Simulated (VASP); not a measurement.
Input of a VASP 6.6.1 run:

The input INCAR:

```
PREC = Accurate ; ENCUT = 520
EDIFF = 1E-8 ; ISMEAR = 0
SIGMA = 0.01 ; LREAL = False
LASPH = True ; NELM = 60
ALGO = Normal ; ISIF = 2
LWAVE = False ; LCHARG = False
METAGGA = R2SCAN ; LMIXTAU = True
LCALCEPS = True
```

The input KPOINTS:

```
Automatic mesh
0
Gamma
  6 6 6
```

POSCAR

```
MgI2
1.0
    0.0000000000      3.7557205824      3.7557205824
    3.7557205824      0.0000000000      3.7557205824
    3.7557205824      3.7557205824      0.0000000000
Mg I
1 2
Direct
    0.0000000000      0.0000000000      0.0000000000
    0.2500000000      0.2500000000      0.2500000000
    0.7500000000      0.7500000000      0.7500000000
```

Potentials or basis: VASP PAW PBE potentials, release 64 (Mg, I).

Command:

```bash
$ cat potpaw_PBE.64/Mg/POTCAR potpaw_PBE.64/I/POTCAR > POTCAR
$ mpirun -np 1 vasp_std > vasp.out
```

Problem. Estimate the electronic dielectric tensor (diagonal).

Solution. 4.67.

Problem. Predict the Born charges (mean of the diagonal).

Solution. Mg +2.90; I -1.45 e.

Problem. Estimate the band gap on the k mesh.

Solution. 1.29 eV (least direct gap 1.51 eV).

Born effective charge tensors (e):
atom 1, Mg
```
2.90 0.00 0.00
0.00 2.90 0.00
0.00 0.00 2.90
```
atom 2, I
```
-1.45  0.00  0.00
 0.00 -1.45  0.00
 0.00  0.00 -1.45
```
atom 3, I
```
-1.45  0.00  0.00
 0.00 -1.45  0.00
 0.00  0.00 -1.45
```

Caveat: the structure was generated, so it needn't be the stable form of MgI2; spin-orbit coupling is left out, which moves the levels of the heavy elements. A k mesh can miss the band edges.

Time and hardware: the VASP run behind this (3 atoms in its input) took 38 min of wall time on one MPI rank of Intel Xeon Platinum 8488C (Sapphire Rapids). The host was shared with other jobs, which can slow a run.

A closer look at the VASP input:

There is a warning in the output of the VASP run above:

```
One or more components of EFIELD_PEAD are too large for comfort. In
all probability, you are too near to the onset of Zener tunneling.
Possible SOLUTIONS:
) Choose a smaller electric field.
) Use a less dense grid of k-points.
```

The finite field is too strong for this gap and k mesh. Near the onset of Zener tunnelling the polarised state is no longer stable, and the response needn't be linear. A weaker field also needs a tight EDIFF, as the signal shrinks with it.

The run was repeated with this line in the INCAR, all else as before:

```
EFIELD_PEAD = 0.002 0.002 0.002
```

The warning no longer appears.

|  | first run | second run |
| --- | --- | --- |
| electronic dielectric constant, mean of the diagonal | 4.67 | 4.68 |
| largest Born charge in size, mean of the diagonal (e) | 2.90 | 2.94 |

With the change the largest Born charge rises by 0.04 e. The weaker field's signal is nearer the noise of the electronic convergence, so the difference is a guide to the uncertainty rather than a correction.

Both runs used VASP 6.6.1, the later one in a build with local bug fixes that don't change this comparison. The second took 26 min on one core of an Intel Xeon 6975P-C, on a shared host.
